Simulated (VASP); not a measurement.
**GW-BSE spectrum of Bi2Se3**

Wanted: the lowest vertical excitons of Bi2Se3 and its absorption. The cell has space group R-3m, a computed entry that need not be the common form of this compound. The start is a computed cell from the Materials Project.

Program: VASP 6.6.1. Level of theory: PBE; plane waves and PAW (Bi_d_GW, Se_GW), in the first sound run; inputs show where later runs differ. Results are calculated unless marked as measured.

The experiments to compare with:

For Bi2Se3, rhombohedral alpha (bulk crystal), “Pressure-induced phase transition in Bi2Se3 at 3 GPa: electronic topological transition or not?” (2016, arxiv:1602.05854) quotes earlier work: band gap (bulk band gap, quoted from earlier experiment) about 0.35 eV [literature value quoted in passing; method, temperature and doping not given].

### 1. Set-up

It takes space group R-3m (No. 166, trigonal). The conventional cell has a = 4.191 Å, b = 4.191 Å, c = 29.929 Å, α = 90.00°, β = 90.00°, γ = 120.00°. Nearest to Bi lie 6 Se at 2.89 to 3.11 Å. Se has 6 Bi at 3.11 Å nearest. Nearest to Se lie 3 Bi at 2.89 Å. Farther neighbours and most contacts between anions are not listed.

Structure file:

```xyz
5
Lattice="2.0957 1.2099 9.9762 -2.0957 1.2099 9.9762 0.0000 -2.4199 9.9762" Properties=species:S:1:pos:R:3 pbc="T T T"
Bi    0.0000    0.0000   11.9246
Bi    0.0000    0.0000   18.0041
Se    0.0000    0.0000    0.0000
Se    0.0000    0.0000    6.4561
Se    0.0000    0.0000   23.4726
```

### 2. Ground state

The orbitals come from a self-consistent PBE run with a tight EDIFF and a narrow smearing. KPOINTS_OPT adds the bands along a path, which shows whether the mesh holds the band edges.

File INCAR:

```
SYSTEM = Bi2Se3
PREC = Accurate
ENCUT = 300
EDIFF = 1E-08
NELM = 100
ISMEAR = 0
SIGMA = 0.01
LREAL = .FALSE.
ALGO = Normal
GGA = PE
NBANDS = 32
LORBIT = 11
LWAVE = .TRUE.
LCHARG = .FALSE.
KPAR = 8
```

File POSCAR:

```
Bi2Se3
1.0
    2.0956832629      1.2099432960      9.9762290674
   -2.0956832629      1.2099432960      9.9762290674
    0.0000000000     -2.4198865920      9.9762290674
Bi Se
2 3
Direct
    0.3984350000      0.3984350000      0.3984350000
    0.6015650000      0.6015650000      0.6015650000
    0.0000000000      0.0000000000      0.0000000000
    0.2157150000      0.2157150000      0.2157150000
    0.7842850000      0.7842850000      0.7842850000
```

File KPOINTS:

```
Automatic mesh
0
Gamma
4 4 4
0 0 0
```

File KPOINTS_OPT:

```
Line mode
12
Line-mode
Reciprocal
  0.00000000   0.00000000   0.00000000 GAMMA
  0.50000000   0.00000000   0.00000000 L

  0.50000000   0.00000000   0.00000000 L
  0.50000000   0.17647298  -0.17647298 B1

  0.82352702   0.50000000   0.17647298 B
  0.50000000   0.50000000   0.50000000 Z

  0.50000000   0.50000000   0.50000000 Z
  0.00000000   0.00000000   0.00000000 GAMMA

  0.00000000   0.00000000   0.00000000 GAMMA
  0.33823649   0.00000000  -0.33823649 X

  0.66176351   0.33823649   0.00000000 Q
  0.50000000   0.50000000   0.00000000 F

  0.50000000   0.50000000   0.00000000 F
  0.66176351   0.66176351   0.17647298 P1

  0.66176351   0.66176351   0.17647298 P1
  0.50000000   0.50000000   0.50000000 Z

  0.50000000   0.00000000   0.00000000 L
  0.82352702   0.33823649   0.33823649 P
```

PAW data sets: Bi_d_GW and Se_GW (PBE family, release 64).

On the command line:

```bash
> mpirun -np 8 vasp_std
```

The log of the run:

```text
[banner, memory and clock lines left out]
running    8 mpi-ranks, on    1 nodes
 distrk:  each k-point on    1 cores,    8 groups
 distr:  one band on    1 cores,    1 groups

 POSCAR found type information on POSCAR BiSe
 POSCAR found :  2 types and       5 ions
|                                                                             |
|           W    W    AA    RRRRR   N    N  II  N    N   GGGG   !!!           |
|           W    W   A  A   R    R  NN   N  II  NN   N  G    G  !!!           |
|           W    W  A    A  R    R  N N  N  II  N N  N  G       !!!           |
|           W WW W  AAAAAA  RRRRR   N  N N  II  N  N N  G  GGG   !            |
|           WW  WW  A    A  R   R   N   NN  II  N   NN  G    G                |
|           W    W  A    A  R    R  N    N  II  N    N   GGGG   !!!           |
|                                                                             |
|     For optimal performance we recommend to set                             |
|       NCORE = 2 up to number-of-cores-per-socket                            |
|     NCORE specifies how many cores store one orbital (NPAR=cpu/NCORE).      |
|     This setting can greatly improve the performance of VASP for DFT.       |
|     The default, NCORE=1 might be grossly inefficient on modern             |
|     multi-core architectures or massively parallel machines. Do your [...]  |
|     Unfortunately you need to use the default for GW and RPA                |
|     calculations (for HF NCORE is supported but not extensively tested      |
|     yet).                                                                   |
|                                                                             |

 LDA part: xc-table for (Slater+PW92), standard interpolation
 POSCAR, INCAR and KPOINTS ok, starting setup
 FFT: planning ... GRIDC
 FFT: planning ... GRID_SOFT
 FFT: planning ... GRID
 WAVECAR not read
 entering main loop
       N       E                     dE             d eps       ncg     rms          rms(c)
DAV:   1     0.399534384354E+03    0.39953E+03   -0.24421E+04  1384   0.142E+03
DAV:   2     0.236574926003E+02   -0.37588E+03   -0.36252E+03  1072   0.479E+02
DAV:   3    -0.195905777689E+02   -0.43248E+02   -0.42890E+02  1280   0.171E+02
DAV:   4    -0.210031248221E+02   -0.14125E+01   -0.14095E+01  1120   0.360E+01
DAV:   5    -0.210597642230E+02   -0.56639E-01   -0.56619E-01  1320   0.582E+00    0.753E+00
DAV:   6    -0.201746100475E+02    0.88515E+00   -0.17324E+00  1312   0.100E+01    0.472E+00
DAV:   7    -0.201758536438E+02   -0.12436E-02   -0.37944E-01  1040   0.338E+00    0.252E+00
DAV:   8    -0.201846996174E+02   -0.88460E-02   -0.61283E-02  1128   0.239E+00    0.358E-01
DAV:   9    -0.201841611004E+02    0.53852E-03   -0.67204E-03  1200   0.460E-01    0.891E-02
DAV:  10    -0.201843051813E+02   -0.14408E-03   -0.18269E-03  1128   0.239E-01    0.362E-02
DAV:  11    -0.201843528475E+02   -0.47666E-04   -0.27090E-04  1208   0.149E-01    0.128E-02
DAV:  12    -0.201843603793E+02   -0.75318E-05   -0.25459E-05  1248   0.431E-02    0.494E-03
DAV:  13    -0.201843620250E+02   -0.16457E-05   -0.53699E-06  1056   0.197E-02    0.176E-03
DAV:  14    -0.201843620158E+02    0.91895E-08   -0.49270E-07  1056   0.458E-03    0.813E-04
DAV:  15    -0.201843619881E+02    0.27717E-07   -0.95269E-08   888   0.163E-03    0.446E-04
DAV:  16    -0.201843619859E+02    0.22101E-08   -0.13247E-08   736   0.954E-04
   1 F= -.20184362E+02 E0= -.20184362E+02  d E =-.188917E-18
 Start KPOINTS_OPT (optional k-point list driver)
k-point batch [1-13\108]
       N       E                     dE             ncg
DAV:   1    -0.845920427834E+04   -0.16074E+05     1416
DAV:   2    -0.135948807230E+05   -0.51357E+04     1104
DAV:   3    -0.141808668581E+05   -0.58599E+03     1272
DAV:   4    -0.142009548856E+05   -0.20088E+02     1080
DAV:   5    -0.142019127484E+05   -0.95786E+00     1312
DAV:   6    -0.142019235168E+05   -0.10768E-01     1104
DAV:   7    -0.142019239259E+05   -0.40904E-03     1368
DAV:   8    -0.142019239305E+05   -0.46372E-05     1104
DAV:   9    -0.142019239307E+05   -0.17272E-06     1200
DAV:  10    -0.142019239307E+05   -0.29140E-08      608
[...]
k-point batch [105-108\108]
       N       E                     dE             ncg
DAV:   1     0.664223492708E+04   -0.72954E+04      424
DAV:   2     0.505787502980E+04   -0.15844E+04      344
DAV:   3     0.488669227252E+04   -0.17118E+03      376
DAV:   4     0.487972771586E+04   -0.69646E+01      344
DAV:   5     0.487953476851E+04   -0.19295E+00      400
DAV:   6     0.487953003820E+04   -0.47303E-02      368
DAV:   7     0.487952998039E+04   -0.57808E-04      384
DAV:   8     0.487952997821E+04   -0.21847E-05      384
DAV:   9     0.487952997815E+04   -0.55647E-07      344
DAV:  10     0.487952997815E+04   -0.15261E-08      208
 writing wavefunctions
```

It took 3.1 min on 8 MPI ranks of AMD EPYC 7R43, shared host; peak memory 3.7 GiB.

The logs omit lines about the potential files and the build; timing stands in the text.

From OUTCAR (step 2):

```text
ion  position               nearest neighbor table
   1  0.398  0.398  0.398-   5 2.89   5 2.89   5 2.89
   2  0.602  0.602  0.602-   4 2.89   4 2.89   4 2.89
   3  0.000  0.000  0.000-
   4  0.216  0.216  0.216-   2 2.89   2 2.89   2 2.89
   5  0.784  0.784  0.784-   1 2.89   1 2.89   1 2.89

  LATTYP: Found a trigonal (rhomboedric) cell.
 ALAT       =    10.2655247076
 COS(alpha) =     0.9166474328

 Subroutine GETGRP returns: Found 12 space group operations
 (whereof 12 operations were pure point group operations)

The static configuration has the point symmetry D_3d.

 Found     13 irreducible k-points:

   k-points           NKPTS =     13   k-points in BZ     NKDIM =     13   number of bands    NBANDS=     32

   dimension x,y,z NGX =    60 NGY =   60 NGZ =   60
   dimension x,y,z NGXF=   120 NGYF=  120 NGZF=  120

   ENCUT  =  300.0 eV  22.05 Ry    4.70 a.u.  14.50 14.50 14.50*2*pi/ulx,y,z

   NELECT =      52.0000    total number of electrons

 k-points in reciprocal lattice and weights: Automatic mesh
   0.00000000  0.00000000  0.00000000       0.016
   0.25000000 -0.00000000  0.00000000       0.094
   0.50000000 -0.00000000  0.00000000       0.047
   0.25000000  0.25000000  0.00000000       0.094
   0.50000000  0.25000000  0.00000000       0.188
  -0.25000000  0.25000000  0.00000000       0.094
   0.50000000  0.50000000  0.00000000       0.047
   0.25000000  0.25000000  0.25000000       0.031
   0.50000000  0.25000000  0.25000000       0.094
  -0.25000000  0.25000000  0.25000000       0.094
   0.50000000  0.50000000  0.25000000       0.094
  -0.25000000  0.50000000  0.25000000       0.094
   0.50000000  0.50000000  0.50000000       0.016

 average (electrostatic) potential at core
       1 -57.8011       2 -57.8011       3 -55.2226       4 -55.3394       5 -55.3394

 E-fermi :   2.5277

 k-point     1 :       0.0000    0.0000    0.0000
  band No.  band energies     occupation
    ...
     22       1.0084      2.00000
     23       1.0084      2.00000
     24       1.5308      2.00000
     25       1.5308      2.00000
     26       2.4696      2.00000
     27       2.9054      0.00000
     28       4.1446      0.00000
     29       4.1446      0.00000
     30       4.7434      0.00000
     31       5.2887      0.00000
    ...

 k-point     2 :       0.2500   -0.0000    0.0000
  band No.  band energies     occupation
    ...
     22       0.4867      2.00000
     23       1.0069      2.00000
     24       1.4697      2.00000
     25       1.5140      2.00000
     26       2.0957      2.00000
     27       3.8225      0.00000
     28       4.6277      0.00000
     29       4.8151      0.00000
     30       5.3803      0.00000
     31       5.8124      0.00000
    ...

 k-point     3 :       0.5000   -0.0000    0.0000
  band No.  band energies     occupation
    ...
     22      -0.0551      2.00000
     23      -0.0025      2.00000
     24       0.8251      2.00000
     25       1.4675      2.00000
     26       1.9669      2.00000
     27       3.5781      0.00000
     28       4.7070      0.00000
     29       5.5481      0.00000
     30       5.6335      0.00000
     31       6.6167      0.00000
    ...

  Total       -0.5101056     -0.5101056     -0.6436868      0.0000000     -0.0000000      0.0000000
  in kB       -5.3847099     -5.3847099     -6.7948026      0.0000000     -0.0000000      0.0000000
  external PRESSURE =      -5.8547408 kB  Pullay stress =       0.0000000 kB

  energy-cutoff  :      300.00
  volume of cell :      151.78
      direct lattice vectors                 reciprocal lattice vectors
     2.095683263  1.209943296  9.976229067     0.238585672  0.137747502  0.033412759
    -2.095683263  1.209943296  9.976229067    -0.238585672  0.137747502  0.033412759
     0.000000000 -2.419886592  9.976229067     0.000000000 -0.275495004  0.033412759

 POSITION                                       TOTAL-FORCE (eV/Angst)
 -----------------------------------------------------------------------------------
      0.00000      0.00000     11.92464         0.000000      0.000000      0.010501
      0.00000      0.00000     18.00405         0.000000     -0.000000     -0.010501
      0.00000      0.00000      0.00000         0.000000      0.000000      0.000000
      0.00000      0.00000      6.45607         0.000000      0.000000      0.083355
      0.00000      0.00000     23.47262         0.000000     -0.000000     -0.083355
 -----------------------------------------------------------------------------------
    total drift:                               -0.000000     -0.000000     -0.000000

  FREE ENERGIE OF THE ION-ELECTRON SYSTEM (eV)
  ---------------------------------------------------
  free  energy   TOTEN  =       -20.1843619859 eV

  energy  without entropy=      -20.1843619859  energy(sigma->0) =      -20.18436199

 total charge
# of ion       s       p       d       f       tot
--------------------------------------------------
    1        3.638   1.023   9.997   0.022  14.680
    2        3.638   1.023   9.997   0.022  14.680
    3        1.461   2.281   0.019   0.000   3.761
    4        1.482   2.228   0.019   0.000   3.728
    5        1.482   2.228   0.019   0.000   3.728
--------------------------------------------------
tot         11.700   8.782  20.051   0.045  40.577

[... 3 further parts left out ...]
```

This step gave:

* free energy (TOTEN): -20.18 eV
* Fermi energy: 2.528 eV
* pressure: -0.5855 GPa
* least gap on mesh and path: 0.4358 eV
* least direct gap on mesh and path: 0.4358 eV

The highest empty bands on the path are converged less tightly, to about 0.1 eV. The electronic bands at the labelled points (eV, zero at the valence-band top; v1 is the highest filled band, c1 the lowest empty one):

| point | v4 | v3 | v2 | v1 | c1 | c2 | c3 | c4 |
| --- | --- | --- | --- | --- | --- | --- | --- | --- |
| Γ | -1.46 | -0.94 | -0.94 | 0.00 | 0.44 | 1.68 | 1.68 | 2.27 |
| 0.45 of the way | -1.30 | -0.99 | -0.96 | -0.38 | 1.41 | 2.07 | 2.33 | 2.78 |
| L | -2.47 | -1.64 | -1.00 | -0.50 | 1.11 | 2.24 | 3.08 | 3.16 |
| 0.55 of the way | -2.18 | -1.68 | -1.21 | -0.90 | 2.36 | 2.60 | 3.14 | 3.42 |
| B1 | -2.38 | -1.53 | -0.81 | -0.55 | 1.88 | 2.48 | 2.87 | 3.92 |
| jump to B | -2.38 | -1.53 | -0.81 | -0.55 | 1.88 | 2.48 | 2.87 | 3.92 |
| 0.45 of the way | -1.55 | -1.32 | -0.83 | -0.70 | 2.05 | 2.33 | 2.63 | 2.78 |
| Z | -1.25 | -1.04 | -1.04 | -0.34 | 0.71 | 1.85 | 1.85 | 2.21 |
| 0.45 of the way | -1.39 | -0.99 | -0.99 | -0.20 | 0.61 | 1.77 | 1.77 | 2.24 |
| Γ | -1.46 | -0.94 | -0.94 | 0.00 | 0.44 | 1.68 | 1.68 | 2.27 |
| 0.55 of the way | -2.25 | -0.99 | -0.60 | -0.44 | 1.65 | 2.00 | 2.45 | 3.30 |
| X | -2.56 | -1.50 | -0.87 | -0.55 | 1.89 | 2.65 | 2.72 | 4.06 |
| jump to Q | -2.56 | -1.50 | -0.87 | -0.55 | 1.89 | 2.65 | 2.72 | 4.06 |
| 0.45 of the way | -2.65 | -1.08 | -0.64 | -0.42 | 1.66 | 1.83 | 2.47 | 3.95 |
| F | -1.71 | -1.44 | -1.23 | -0.89 | 1.53 | 2.18 | 2.64 | 3.12 |
| 0.45 of the way | -1.82 | -1.33 | -1.22 | -0.92 | 1.52 | 2.19 | 2.61 | 3.13 |
| P1 | -2.03 | -1.17 | -1.16 | -0.95 | 1.46 | 2.27 | 2.51 | 3.15 |
| 0.55 of the way | -1.74 | -1.10 | -0.90 | -0.21 | 1.19 | 2.13 | 2.56 | 2.85 |
| Z | -1.25 | -1.04 | -1.04 | -0.34 | 0.71 | 1.85 | 1.85 | 2.21 |
| jump to L | -2.47 | -1.64 | -1.00 | -0.50 | 1.11 | 2.24 | 3.08 | 3.16 |
| 0.55 of the way | -2.32 | -1.40 | -1.06 | -0.70 | 1.27 | 2.34 | 2.65 | 3.20 |
| P | -2.03 | -1.17 | -1.16 | -0.95 | 1.46 | 2.27 | 2.51 | 3.15 |

Of the projections kept (Bi, Se), the largest for each band there, as a share of the weight inside these atoms' spheres; weight between the spheres isn't counted:

| point | v4 | v3 | v2 | v1 | c1 | c2 | c3 | c4 |
| --- | --- | --- | --- | --- | --- | --- | --- | --- |
| Γ | Se 0.77 | Se 0.94 | Se 0.94 | Se 0.79 | Bi 0.72 | Bi 0.77 | Bi 0.77 | Bi 0.62 |
| L | Se 0.68 | Se 0.86 | Se 0.94 | Se 0.78 | Bi 0.62 | Bi 0.64 | Se 0.53 | Se 0.55 |
| B1 | Se 0.62 | Se 0.89 | Se 0.85 | Se 0.79 | Bi 0.53 | Bi 0.59 | Bi 0.50 | Bi 0.51 |
| B | Se 0.62 | Se 0.89 | Se 0.85 | Se 0.79 | Bi 0.53 | Bi 0.59 | Bi 0.50 | Bi 0.51 |
| Z | Se 0.65 | Se 0.95 | Se 0.95 | Se 0.69 | Bi 0.54 | Bi 0.73 | Bi 0.73 | Bi 0.65 |
| Γ | Se 0.77 | Se 0.94 | Se 0.94 | Se 0.79 | Bi 0.72 | Bi 0.77 | Bi 0.77 | Bi 0.62 |

The cell has a gap of 0.436 eV on mesh and path. Spin-orbit coupling is left out, which can shift or reorder these edges. Forces of up to 0.083 eV/Å remain in these settings.

### 3. Empty bands

The next step needs empty bands that the ground-state run didn't converge, so the Hamiltonian is diagonalised exactly for NBANDS bands, in a single step. LOPTICS writes the k-derivatives of the orbitals (WAVEDER), which give the long-wavelength limit of the screening.

File INCAR:

```
SYSTEM = Bi2Se3
PREC = Accurate
ENCUT = 300
ISMEAR = 0
SIGMA = 0.01
LREAL = .FALSE.
GGA = PE
NBANDS = 352
ALGO = Exact
NELM = 1
LWAVE = .TRUE.
LCHARG = .FALSE.
LOPTICS = .TRUE.
NEDOS = 1000
CSHIFT = 0.1
```

POSCAR is that of step 2.

KPOINTS is that of step 2.

On the command line:

```bash
> mpirun -np 8 vasp_std
```

The log of the run:

```text
[banner, memory and clock lines left out]
running    8 mpi-ranks, on    1 nodes
 distrk:  each k-point on    8 cores,    1 groups
 distr:  one band on    1 cores,    8 groups

 POSCAR found type information on POSCAR BiSe
 POSCAR found :  2 types and       5 ions
 [... a notice as in an earlier step ...]

 LDA part: xc-table for (Slater+PW92), standard interpolation
 found WAVECAR, reading the header
  number of bands has changed, file:    32 present:   352
  trying to continue reading WAVECAR, but it might fail
 POSCAR, INCAR and KPOINTS ok, starting setup
 FFT: planning ... GRIDC
 FFT: planning ... GRID_SOFT
 FFT: planning ... GRID
 reading WAVECAR
 random initialization beyond band           32
 the WAVECAR file was read successfully
 initial charge from wavefunction
 entering main loop
       N       E                     dE             d eps       ncg     rms          rms(c)
DIA:   1    -0.201843620075E+02   -0.20184E+02    0.00000E+00     0   0.000E+00
   1 F= -.20184362E+02 E0= -.20184362E+02  d E =-.411612E-30
 writing wavefunctions
 optical routines
 imaginary and real dielectric function
 recalculating local potential from charge density
 direction            1
 direction            2
 direction            3
```

Elapsed: 56 s, on 8 MPI ranks; peak memory 2.1 GiB.

OUTCAR, selected parts (step 3):

```text
The static configuration has the point symmetry D_3d.

 Found     13 irreducible k-points:

   k-points           NKPTS =     13   k-points in BZ     NKDIM =     13   number of bands    NBANDS=    352

   NELECT =      52.0000    total number of electrons

 E-fermi :   2.5475

 k-point     2 :       0.2500   -0.0000    0.0000
  band No.  band energies     occupation
    ...
     22       0.4867      2.00000
     23       1.0070      2.00000
     24       1.4698      2.00000
     25       1.5140      2.00000
     26       2.0958      2.00000
     27       3.8225      0.00000
     28       4.6277      0.00000
     29       4.8151      0.00000
     30       5.3803      0.00000
     31       5.8124      0.00000
    ...

 k-point     3 :       0.5000   -0.0000    0.0000
  band No.  band energies     occupation
    ...
     22      -0.0551      2.00000
     23      -0.0026      2.00000
     24       0.8251      2.00000
     25       1.4675      2.00000
     26       1.9669      2.00000
     27       3.5781      0.00000
     28       4.7070      0.00000
     29       5.5481      0.00000
     30       5.6335      0.00000
     31       6.6167      0.00000
    ...

  Total       -0.5095463     -0.5095463     -0.6435688      0.0000000      0.0000000      0.0000000
  in kB       -5.3788060     -5.3788060     -6.7935571      0.0000000      0.0000000      0.0000000
  external PRESSURE =      -5.8503897 kB  Pullay stress =       0.0000000 kB

 POSITION                                       TOTAL-FORCE (eV/Angst)
 -----------------------------------------------------------------------------------
      0.00000      0.00000     11.92464         0.000000     -0.000000      0.010583
      0.00000      0.00000     18.00405         0.000000      0.000000     -0.010583
      0.00000      0.00000      0.00000        -0.000000     -0.000000      0.000000
      0.00000      0.00000      6.45607         0.000000     -0.000000      0.083343
      0.00000      0.00000     23.47262         0.000000      0.000000     -0.083343
 -----------------------------------------------------------------------------------
    total drift:                               -0.000000     -0.000000     -0.000000

  FREE ENERGIE OF THE ION-ELECTRON SYSTEM (eV)
  ---------------------------------------------------
  free  energy   TOTEN  =       -20.1843620075 eV

  energy  without entropy=      -20.1843620075  energy(sigma->0) =      -20.18436201

 plasma frequency squared (from intraband transitions) (eV^2)
  --------------------------------------------------------------------------------------
       0.000       0.000       0.000
       0.000       0.000      -0.000
       0.000       0.000       0.000

[... 8 parts as in an earlier step ...]

[... 4 further parts left out ...]
```

The gap is read on the k-mesh alone, so it is an upper bound where the band edges lie off the mesh, and a coarse mesh can show a gap where there is none.

This step gave:

| Item | Value |
| --- | --- |
| gap on the k-mesh | 0.4358 eV |
| least direct gap on the k-mesh | 0.4358 eV |

WAVECAR now holds 352 bands for 52 electrons. Its independent-particle dielectric tensor has xx, yy, zz = 21.9, 21.9, 23.9 on this mesh. It isn't tested for convergence in mesh or bands and lacks local fields, and at a small direct gap a coarse mesh makes it too large, which overscreens the GW step.

(Continued in part 2 of 3.)

[Lines on the potential files, build, host, timing and source positions are cut from VASP's logs without a mark.]

[Logs are printed without paths, hosts, clocks, repeated set-up lines and the standing remarks that a program may print on its own settings, such as how far it seeks lower states.]

[Hosts, paths, dates, database ids (printed as entryN), source tags and the programs' standing remarks are cut or masked in the printed files.]

[Pressures printed for these runs are not shown converged in the cutoff: they can be off by several GPa and have the wrong sign.]

[In band tables of VASP the shares of atoms and orbitals are scaled to a sum of 1 inside the atoms' spheres.]
